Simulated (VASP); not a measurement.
# Sb in VASP: further runs

The runs below take Sb through single point, relaxation of cell and atoms, with PBE, r2SCAN, LDA.

All numbers are computed with VASP 6.6.1; they aren't measurements. Logs are shortened: lines on timing, memory, paths and dates and some standing lists are left out, and cuts for length are marked.

**1. The cell of the first run**

The cell holds a slab with vacuum, 2 atoms: a = 4.129 Å, b = 4.129 Å, c = 26.855 Å, α = 90.00°, β = 90.00°, γ = 120.00°.

**2. Single point, PBE**

Input file INCAR:

```
SYSTEM = Sb
PREC = Accurate
ENCUT = 520
EDIFF = 1E-6
ISMEAR = -1
SIGMA = 0.02
LREAL = .FALSE.
LASPH = .TRUE.
NELM = 100
ALGO = Normal
ISIF = 2
LWAVE = .FALSE.
LCHARG = .TRUE.
LDIPOL = .TRUE.
IDIPOL = 3
DIPOL = 0.5 0.5 0.345
GGA = PE
LELF = .TRUE.
LVHAR = .TRUE.
LVACPOTAV = .TRUE.
NBANDS = 12
```

Input file KPOINTS:

```
regular mesh
0
G
  6 6 1
  0 0 0
```

Input file POSCAR:

```
Sb
1.0
    4.1292798844      0.0000000000      0.0000000000
   -2.0646399422      3.5760612792      0.0000000000
    0.0000000000      0.0000000000     26.8552477996
Sb
2
Direct
    0.3333333333      0.6666666667      0.3146272447
    0.6666666667      0.3333333333      0.3752797723
```

Potentials or basis: VASP PAW PBE potentials, release 64 (Sb).

Launch:

```console
> cat potpaw_PBE.64/Sb/POTCAR > POTCAR
> mpirun -np 1 vasp_std > vasp.out
```

OUTCAR:

```text
SYSTEM = Sb
   PREC = Accurate
   ENCUT = 520
   EDIFF = 1E-6
   ISMEAR = -1
   LREAL = .FALSE.
   LASPH = .TRUE.
   NELM = 100
   ISIF = 2
   GGA = PE

 ion  position               nearest neighbor table
   1  0.333  0.667  0.315-   2 2.89   2 2.89   2 2.89
   2  0.667  0.333  0.375-   1 2.89   1 2.89   1 2.89

  LATTYP: Found a hexagonal cell.
 ALAT       =     4.1292798844
 C/A-ratio  =     6.5036152916

  Lattice vectors:

 A1 = (   4.1292798844,   0.0000000000,   0.0000000000)
 A2 = (  -2.0646399422,   3.5760612792,   0.0000000000)
 A3 = (   0.0000000000,   0.0000000000,  26.8552477996)

Analysis of symmetry for initial positions (statically):
=====================================================================
 Subroutine PRICEL returns:
 Original cell was already a primitive cell.

 Routine SETGRP: Setting up the symmetry group for a
 hexagonal supercell.

 Subroutine GETGRP returns: Found 12 space group operations
 (whereof  6 operations were pure point group operations)
 out of a pool of 24 trial point group operations.

The static configuration has the point symmetry C_3v.
 The point group associated with its full space group is D_3d.

Analysis of symmetry for dynamics (positions and initial velocities):
=====================================================================
 Subroutine PRICEL returns:
 Original cell was already a primitive cell.

 Routine SETGRP: Setting up the symmetry group for a
 hexagonal supercell.

 Subroutine GETGRP returns: Found 12 space group operations
 (whereof  6 operations were pure point group operations)
 out of a pool of 24 trial point group operations.

The dynamic configuration has the point symmetry C_3v.
 The point group associated with its full space group is D_3d.

 Subroutine INISYM returns: Found 12 space group operations
 (whereof  6 operations are pure point group operations),
 and found     1 'primitive' translations

----------------------------------------------------------------------------------------

                                     Primitive cell

  volume of cell :     396.5596

  direct lattice vectors                    reciprocal lattice vectors
     4.129279884  0.000000000  0.000000000     0.242172976  0.139818633  0.000000000
    -2.064639942  3.576061279  0.000000000     0.000000000  0.279637266  0.000000000
     0.000000000  0.000000000 26.855247800     0.000000000  0.000000000  0.037236670

[... 77 lines left out ...]
   NUPDOWN=      -1.0000    fix difference up-down
   EMIN   =  10.00;   EMAX   =-10.00  energy-range for DOS
   EFERMI =   0.00;   METHOD = LEGACY
   ISMEAR =    -1;   SIGMA  =   0.02  broadening in eV -4-tet -1-fermi 0-gaus
   EFERMI_NEDOS =   21; number of points for ismear=-14 and -15
   IALGO  =     38    algorithm
   IMIX   =      4    mixing-type and parameters
     AMIX     =   0.40;   BMIX     =  1.00
     AMIX_MAG =   1.60;   BMIX_MAG =  1.00
  volume/ion in A,a.u.               =     198.28      1338.06
  Fermi-wavevector in a.u.,A,eV,Ry     =   0.480071  0.907202  3.135708  0.230468
  Thomas-Fermi vector in A             =   1.477429
   LORBIT       =      0    0 simple, 1 ext, 2 COOP (PROOUT), +10 PAW based schemes
   GGA     = PE    functional components
   LHFCALC =     F    Hartree Fock is set to
   AEXX    =    0.0000 exact exchange contribution
   IVDW    =     0    specifies the selected vdW correction
   LEPSILON=     F    determine dielectric tensor
   LRPA    =     F    only Hartree local field effects (RPA)
 non-spin polarized calculation
  energy-cutoff  :      520.00
  volume of cell :      396.56
 maximum number of plane-waves:     10761
 NGX is ok and might be reduce to    32
   NGX = 15   NGY = 15   NGZ = 99

 dipolmoment           0.000000      0.000000      0.000000 electrons x Angstroem

 number of electron      10.0000000 magnetization

 dipolmoment           0.000000      0.000000     -0.000000 electrons x Angstroem

 Free energy of the ion-electron system (eV)
  ---------------------------------------------------
  ext. energy  EPLUGINS =         0.00000000
  ---------------------------------------------------
  free energy    TOTEN  =        -8.08766559 eV

  energy without entropy =       -8.08766559  energy(sigma->0) =       -8.08766559

 E-fermi :  -2.7356     XC(G=0):  -2.0010

 val. band max:       -3.1578633958   @ k =   0.0000   0.0000   0.0000
 cond. band min:      -1.8195859351   @ k =   0.3333   0.0000   0.0000
 fundamental gap:      1.3382774607
 Fermi energy:        -2.7355862175

 k-point     1 :       0.0000    0.0000    0.0000
  band No.  band energies     occupation
      1     -14.3709      2.00000
      2      -9.3593      2.00000
      3      -3.6498      2.00000
      4      -3.1579      2.00000
      5      -3.1579      2.00000
      6      -1.6110      0.00000
      7      -0.3433      0.00000
      8      -0.3433      0.00000
      9       1.2036      0.00000
     10       1.4605      0.00000
     11       1.9055      0.00000
     12       2.2055      0.00000
[... 76 lines left out ...]
 k-point     7 :       0.3333    0.3333    0.0000
  band No.  band energies     occupation
      1     -11.5914      2.00000
      2     -11.5914      2.00000
      3      -6.6204      2.00000
      4      -4.8676      2.00000
      5      -4.8676      2.00000
      6      -1.5508      0.00000
      7       0.5021      0.00000
      8       0.5021      0.00000
      9       3.5039      0.00000
     10       4.1117      0.00000
     11       4.1117      0.00000
     12       4.5885      0.00000

------------------------ aborting loop because EDIFF is reached ----------------------------------------

  FORCE on cell =-STRESS in cart. coord.  units (eV):
  Direction    XX          YY          ZZ          XY          YZ          ZX
  --------------------------------------------------------------------------------------
  -------------------------------------------------------------------------------------
  Total        0.0609587      0.0609587      0.1421195      0.0000000     -0.0000000      0.0000000
  in kB        0.2462851      0.2462851      0.5741902      0.0000000     -0.0000000      0.0000000
  external PRESSURE =       0.3555868 kB  Pullay stress =       0.0000000 kB

 VOLUME and BASIS-vectors are now :
 -----------------------------------------------------------------------------
  energy-cutoff  :      520.00
  volume of cell :      396.56
      direct lattice vectors                 reciprocal lattice vectors
     4.129279884  0.000000000  0.000000000     0.242172976  0.139818633  0.000000000
    -2.064639942  3.576061279  0.000000000     0.000000000  0.279637266  0.000000000
     0.000000000  0.000000000 26.855247800     0.000000000  0.000000000  0.037236670

 POSITION                                       TOTAL-FORCE (eV/Angst)
 -----------------------------------------------------------------------------------
     -0.00000      2.38404      8.44939        -0.000000      0.000000     -0.088583
      2.06464      1.19202     10.07823         0.000000     -0.000000      0.088583
 -----------------------------------------------------------------------------------
    total drift:                               -0.000000      0.000000     -0.000001

  FREE ENERGIE OF THE ION-ELECTRON SYSTEM (eV)
  ---------------------------------------------------
  free  energy   TOTEN  =        -8.0876655941 eV

  energy  without entropy=       -8.0876655941  energy(sigma->0) =       -8.08766559

 vacuum level on the upper side and lower side of the slab         1.742         1.742
```

OSZICAR:

```text
N       E                     dE             d eps       ncg     rms          rms(c)
DAV:   1     0.520944454982E+02    0.52094E+02   -0.23989E+03   168   0.499E+02
DAV:   2    -0.256505384076E+01   -0.54659E+02   -0.49254E+02   264   0.786E+01
DAV:   3    -0.803185515830E+01   -0.54668E+01   -0.54453E+01   216   0.317E+01
[... 11 lines left out ...]
DAV:  15    -0.808764576369E+01   -0.21706E-04   -0.81069E-07   212   0.307E-03    0.867E-04
DAV:  16    -0.808765850654E+01   -0.12743E-04   -0.59313E-07   208   0.195E-03    0.493E-04
DAV:  17    -0.808766184196E+01   -0.33354E-05   -0.49568E-08   180   0.676E-04    0.218E-04
DAV:  18    -0.808766476930E+01   -0.29273E-05   -0.87743E-08   188   0.710E-04    0.875E-05
DAV:  19    -0.808766559411E+01   -0.82481E-06   -0.19714E-08   176   0.295E-04
   1 F= -.80876656E+01 E0= -.80876656E+01  d E =-.332521E-10
```

stdout:

```text
POSCAR found type information on POSCAR Sb
 POSCAR found :  1 types and       2 ions
 scaLAPACK will be used
 LDA part: xc-table for (Slater+PW92), standard interpolation
 POSCAR, INCAR and KPOINTS ok, starting setup
 FFT: planning ... GRIDC
 FFT: planning ... GRID_SOFT
 FFT: planning ... GRID
 WAVECAR not read
 entering main loop
 -----------------------------------------------------------------------------
|                                                                             |
|           W    W    AA    RRRRR   N    N  II  N    N   GGGG   !!!           |
|           W    W   A  A   R    R  NN   N  II  NN   N  G    G  !!!           |
|           W    W  A    A  R    R  N N  N  II  N N  N  G       !!!           |
|           W WW W  AAAAAA  RRRRR   N  N N  II  N  N N  G  GGG   !            |
|           WW  WW  A    A  R   R   N   NN  II  N   NN  G    G                |
|           W    W  A    A  R    R  N    N  II  N    N   GGGG   !!!           |
|                                                                             |
|     Did not find any points to average over, which means that no vacuum     |
|     field-free region was found. Please increase the size of  your cell     |
|     in the dimension of the dipole correction to obtain accurate            |
|     workfunction values.                                                    |
|                                                                             |
 -----------------------------------------------------------------------------
```

It took 2.2 min on 1 thread of Intel Xeon 8259CL, shared host; peak memory 0.45 GiB.

Results:

```yaml
Free_energy: -8.0877 eV
Largest_force: 0.089 eV/Å
Band_gap_on_the_k_mesh: 1.34 eV (least direct gap 1.55 eV)
```

Forces on the atoms (eV/Å):
```
Sb   0.000  0.000 -0.089
Sb   0.000  0.000  0.089
```

Levels at points of the mesh, in eV from the valence-band top:
```
           k point  band 2  band 3  band 4  band 5  band 6  band 7  band 8  band 9
(0.00, 0.00, 0.00)   -6.20   -0.49    0.00    0.00    1.55    2.81    2.81    4.36
(0.50, 0.00, 0.00)   -7.73   -2.86   -1.53   -1.37    1.66    2.55    3.62    5.15
```

Caveat: spin-orbit coupling is left out, which moves the levels of the heavy elements.

**3. Single point, r2SCAN**

This run uses another cell than the first one.

Input file POSCAR:

```
Sb
1.0
    4.1051830053      0.0000000000      0.0000000000
   -2.0525915027      3.5551927698      0.0000000000
    0.0000000000      0.0000000000     26.8552477996
Sb
2
Direct
    0.3333333333      0.6666666667      0.3149797942
    0.6666666667      0.3333333333      0.3749272228
```

Input file INCAR.step1:

```
SYSTEM = Sb
ALGO = Normal
DIPOL = 0.5 0.5 0.345
EDIFF = 1E-4
ENCUT = 520
GGA = PE
IDIPOL = 3
ISMEAR = -1
LASPH = .TRUE.
LCHARG = .FALSE.
LDIPOL = .TRUE.
LREAL = .FALSE.
LWAVE = .TRUE.
NBANDS = 12
NELM = 100
PREC = Accurate
SIGMA = 0.02
```

Input file INCAR.step2:

```
SYSTEM = Sb
ALGO = Normal
DIPOL = 0.5 0.5 0.345
EDIFF = 1E-6
ENCUT = 520
IDIPOL = 3
ISIF = 2
ISMEAR = -1
ISTART = 1
LASPH = .TRUE.
LCHARG = .FALSE.
LDIPOL = .TRUE.
LMIXTAU = .TRUE.
LREAL = .FALSE.
LWAVE = .FALSE.
METAGGA = R2SCAN
NBANDS = 12
NELM = 100
PREC = Accurate
SIGMA = 0.02
```

Input file KPOINTS:

```
k-points
0
G
  6 6 1
  0 0 0
```

Potentials or basis: VASP PAW PBE potentials, release 64 (Sb).

Launch:

```console
> cat potpaw_PBE.64/Sb/POTCAR > POTCAR
> cp INCAR.step1 INCAR
> mpirun -np 1 vasp_std > vasp.out
> cp INCAR.step2 INCAR
> mpirun -np 1 vasp_std > vasp.out
```

OUTCAR:

```text
SYSTEM = Sb
   EDIFF = 1E-6
   ENCUT = 520
   ISIF = 2
   ISMEAR = -1
   ISTART = 1
   LASPH = .TRUE.
   LREAL = .FALSE.
   METAGGA = R2SCAN
   NELM = 100
   PREC = Accurate

 ion  position               nearest neighbor table
   1  0.333  0.667  0.315-   2 2.87   2 2.87   2 2.87
   2  0.667  0.333  0.375-   1 2.87   1 2.87   1 2.87

  LATTYP: Found a hexagonal cell.
 ALAT       =     4.1051830053
 C/A-ratio  =     6.5417906498

  Lattice vectors:

 A1 = (   4.1051830053,   0.0000000000,   0.0000000000)
 A2 = (  -2.0525915027,   3.5551927698,   0.0000000000)
 A3 = (   0.0000000000,   0.0000000000,  26.8552477996)

Analysis of symmetry for initial positions (statically):
=====================================================================
 Subroutine PRICEL returns:
 Original cell was already a primitive cell.

 Routine SETGRP: Setting up the symmetry group for a
 hexagonal supercell.

 Subroutine GETGRP returns: Found 12 space group operations
 (whereof  6 operations were pure point group operations)
 out of a pool of 24 trial point group operations.

[... 167 lines left out ...]
      9       1.6007      0.00000
     10       1.7509      0.00000
     11       2.1147      0.00000
     12       2.3583      0.00000
[... 76 lines left out ...]
 k-point     7 :       0.3333    0.3333    0.0000
  band No.  band energies     occupation
      1     -12.1516      2.00000
      2     -12.1516      2.00000
      3      -7.0735      2.00000
      4      -5.1643      2.00000
      5      -5.1643      2.00000
      6      -1.5359      0.00000
      7       0.7036      0.00000
      8       0.7036      0.00000
      9       3.9328      0.00000
     10       4.5424      0.00000
     11       4.5425      0.00000
     12       4.9533      0.00000

------------------------ aborting loop because EDIFF is reached ----------------------------------------

 vacuum level on the upper side and lower side of the slab       (xc-potential included)        -0.025        -0.024

  FORCE on cell =-STRESS in cart. coord.  units (eV):
  Direction    XX          YY          ZZ          XY          YZ          ZX
  --------------------------------------------------------------------------------------
  -------------------------------------------------------------------------------------
  Total        0.0504643      0.0504643      0.1683344     -0.0000000     -0.0000000     -0.0000000
  in kB        0.2062860      0.2062860      0.6881113     -0.0000000     -0.0000000     -0.0000000
  external PRESSURE =       0.3668944 kB  Pullay stress =       0.0000000 kB

 VOLUME and BASIS-vectors are now :
 -----------------------------------------------------------------------------
  energy-cutoff  :      520.00
  volume of cell :      391.94
      direct lattice vectors                 reciprocal lattice vectors
     4.105183005  0.000000000  0.000000000     0.243594500  0.140639350  0.000000000
    -2.052591503  3.555192770  0.000000000     0.000000000  0.281278700  0.000000000
     0.000000000  0.000000000 26.855247800     0.000000000  0.000000000  0.037236670

 POSITION                                       TOTAL-FORCE (eV/Angst)
 -----------------------------------------------------------------------------------
     -0.00000      2.37013      8.45886         0.000000     -0.000000     -0.106118
      2.05259      1.18506     10.06876        -0.000000      0.000000      0.106118
 -----------------------------------------------------------------------------------
    total drift:                                0.000000     -0.000000     -0.000006

  FREE ENERGIE OF THE ION-ELECTRON SYSTEM (eV)
  ---------------------------------------------------
  free  energy   TOTEN  =       -51.2110544087 eV

  energy  without entropy=      -51.2110544087  energy(sigma->0) =      -51.21105441

 vacuum level on the upper side and lower side of the slab         1.760         1.760
```

OUTCAR.step1:

```text
SYSTEM = Sb
   EDIFF = 1E-4
   ENCUT = 520
   GGA = PE
   ISMEAR = -1
   LASPH = .TRUE.
   LREAL = .FALSE.
   NELM = 100
   PREC = Accurate

[... 310 lines left out ...]
      2.05259      1.18506     10.06876         0.000000      0.000000      0.350902
 -----------------------------------------------------------------------------------
    total drift:                               -0.000000      0.000000      0.000001

  FREE ENERGIE OF THE ION-ELECTRON SYSTEM (eV)
  ---------------------------------------------------
  free  energy   TOTEN  =        -8.0802473586 eV

  energy  without entropy=       -8.0802473586  energy(sigma->0) =       -8.08024736

 vacuum level on the upper side and lower side of the slab         1.768         1.769
```

OSZICAR.step1:

```text
N       E                     dE             d eps       ncg     rms          rms(c)
DAV:   1     0.559183865422E+02    0.55918E+02   -0.24853E+03   168   0.508E+02
DAV:   2    -0.278404324113E+01   -0.58702E+02   -0.50833E+02   248   0.823E+01
DAV:   3    -0.802183630268E+01   -0.52378E+01   -0.52155E+01   244   0.322E+01
DAV:   4    -0.812314313705E+01   -0.10131E+00   -0.10128E+00   196   0.555E+00
DAV:   5    -0.812673932429E+01   -0.35962E-02   -0.35962E-02   228   0.126E+00    0.310E+00
DAV:   6    -0.809850028245E+01    0.28239E-01   -0.16034E-02   192   0.645E-01    0.188E+00
DAV:   7    -0.808042150182E+01    0.18079E-01   -0.33832E-02   196   0.892E-01    0.114E-01
DAV:   8    -0.808038543206E+01    0.36070E-04   -0.17755E-03   228   0.220E-01    0.585E-02
DAV:   9    -0.808028481913E+01    0.10061E-03   -0.35105E-04   196   0.832E-02    0.187E-02
DAV:  10    -0.808024735856E+01    0.37461E-04   -0.44790E-05   140   0.313E-02
   1 F= -.80802474E+01 E0= -.80802474E+01  d E =-.282299E-11
```

Wall time 8.1 min (1 thread of Intel Xeon 8259CL, shared host); peak memory 0.5 GiB.

What came out:

```
Free energy            : -51.2111 eV
Largest force          : 0.106 eV/Å
Band gap on the k mesh : 1.62 eV (least direct gap 2.00 eV)
```

Forces in eV/Å, atoms in the order of the input:
```
Sb   0.000  0.000 -0.106
Sb   0.000  0.000  0.106
```

Levels at points of the mesh, in eV from the valence-band top:
```csv
k point,band 2,band 3,band 4,band 5,band 6,band 7,band 8,band 9
"(0.00, 0.00, 0.00)",-6.29,-0.44,0.00,0.00,2.00,3.07,3.07,5.01
"(0.50, 0.00, 0.00)",-7.98,-2.95,-1.65,-1.38,1.95,2.89,3.98,5.70
```

Caveat: the PAW data sets were made with another functional, which shifts forces and pressure a little; spin-orbit coupling is left out, which moves the levels of the heavy elements.

(Part 1 of 2 ends here.)
